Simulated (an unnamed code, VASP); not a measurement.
**One calculation of Co, two programs**

File POSCAR:

```
Co
1.0
    2.5018845205      0.0000000000      0.0000000000
   -1.2509422603      2.1666955521      0.0000000000
    0.0000000000      0.0000000000      8.1711548441
Co
4
Direct
    0.0000000000      0.0000000000      0.0000000000
    0.0000000000      0.0000000000      0.5000000000
    0.3333333333      0.6666666667      0.2500000000
    0.6666666667      0.3333333333      0.7500000000
```

Contents of INCAR.step1:

```
  ALGO = Normal
  EDIFF = 1E-4
  ENCUT = 600
  GGA = PE
  ISMEAR = -1
  LASPH = T
  LCHARG = F
  LREAL = F
  LWAVE = T
  NELM = 60
  PREC = Accurate
  SIGMA = 0.1
```

File INCAR.step2:

```
  ALGO = Normal
  EDIFF = 1E-7
  EDIFFG = -0.01
  ENCUT = 600
  IBRION = 2
  ISIF = 3
  ISMEAR = -1
  ISTART = 1
  LASPH = T
  LCHARG = F
  LMIXTAU = T
  LREAL = F
  LWAVE = F
  METAGGA = R2SCAN
  NELM = 60
  NSW = 80
  PREC = Accurate
  SIGMA = 0.1
```

Contents of KPOINTS:

```
k-points
0
Gamma
  14 14 4
```

Input for the unnamed code:

```yaml
crystal:
  lattice:
    - [2.5018845205, 0.0, 0.0]
    - [-1.2509422603, 2.1666955521, 0.0]
    - [0.0, 0.0, 8.1711548441]
  atoms:
    - { symbol: Co, position: [0.0, 0.0, 0.0] }
    - { symbol: Co, position: [0.0, 0.0, 0.5] }
    - { symbol: Co, position: [0.3333333333, 0.6666666667, 0.25] }
    - { symbol: Co, position: [0.6666666667, 0.3333333333, 0.75] }
hamiltonian:
  xc: r2scan
  pseudopotentials:
    kind: paw
    paw:
      Co: "pseudopotentials/Co.paw"
basis:
  ecutwfc: 500
  fft_grid_basis: typed
kpoints:
  mp_grid: { grid: [14, 14, 4], shift: [0, 0, 0] }
magnetization:
  spin_polarized: false
scf:
  occupations: { method: fermi_dirac, width: 0.1 }
relax:
  max_steps: 60
  f_tol: 0.01
  cell: {}
```

Alike in both runs: task relaxation of cell and atoms; functional r2SCAN; k mesh 14 × 14 × 4; occupations fermi-dirac, width 0.1 eV; no spin polarisation.

```csv
,VASP,unnamed code
version,VASP 6.6.1,unnamed code
potentials or method,"VASP PAW PBE potentials, release 64 (Co), cutoff 600 eV","plane waves (500 eV) with PAW, scalar-relativistic"
valence electrons in the cell,36,68
```

|  | VASP | unnamed code | unnamed code less VASP |
| --- | --- | --- | --- |
| relaxed volume (Å³/atom) | 9.97 | 9.97 | -0.002 |
| relaxed cell length with the largest relative difference (Å) | 2.418 | 2.417 | -0.0003 |

VASP's potentials were made for PBE, not for r2SCAN. VASP's potentials hold 36 valence electrons a cell and the unnamed code's 68, so a difference there can come from the potentials and not from the codes.

Noted on VASP's run: too few bands were computed for a metal, which may touch its energy and stress.

Time and hardware:

|  | unnamed code | VASP |
| --- | --- | --- |
| wall time | 156 s | not given |
| run on | 1 thread | 1 core |
| processor | Intel Xeon Platinum 8259CL (Skylake/Cascade Lake) | Intel Xeon 6975P-C (Granite Rapids) |
| launch command | `dft run input.yaml --threads 1 --pin off --max-ram 3584MiB --backend cpu --events-out ev --progress --plain --runs-dir out` | `mpirun -np 1 vasp_std > vasp.out` |

Each run was timed once on a host shared with other jobs, which can slow it. The unnamed code's time covers its whole relaxation, of 8 steps. The unnamed code was a development build. These times show the scale of the cost.

A closer look at the VASP input:

There is a warning in the output of the VASP run above:

```
Your highest band is occupied at some k-points! Unless you are
performing a calculation for an insulator or semiconductor, without
unoccupied bands, you have included TOO FEW BANDS!! Please increase
the parameter NBANDS in file INCAR to ensure that the highest band
is unoccupied at all k-points. It is always recommended to include
a few unoccupied bands to accelerate the convergence of
molecular-dynamics runs (even for insulators or semiconductors),
since the presence of unoccupied bands improves wavefunction
prediction and helps to suppress 'band-crossings'.
```

With 22 bands the highest one wasn't always empty. A run without an empty band can't tell whether further states should be occupied, and if they should, its results are off.

The run was repeated with this line in the INCAR, all else as before:

```
NBANDS = 31
```

The warning no longer appears.

|  | first run | second run |
| --- | --- | --- |
| relaxed volume per atom (Å³) | 9.97 | 9.97 |
| relaxed length of the first cell vector (Å) | 2.418 | 2.418 |

Here the values hardly move, which could only be known by checking.

Both runs used VASP 6.6.1, the later one in a build with local bug fixes.
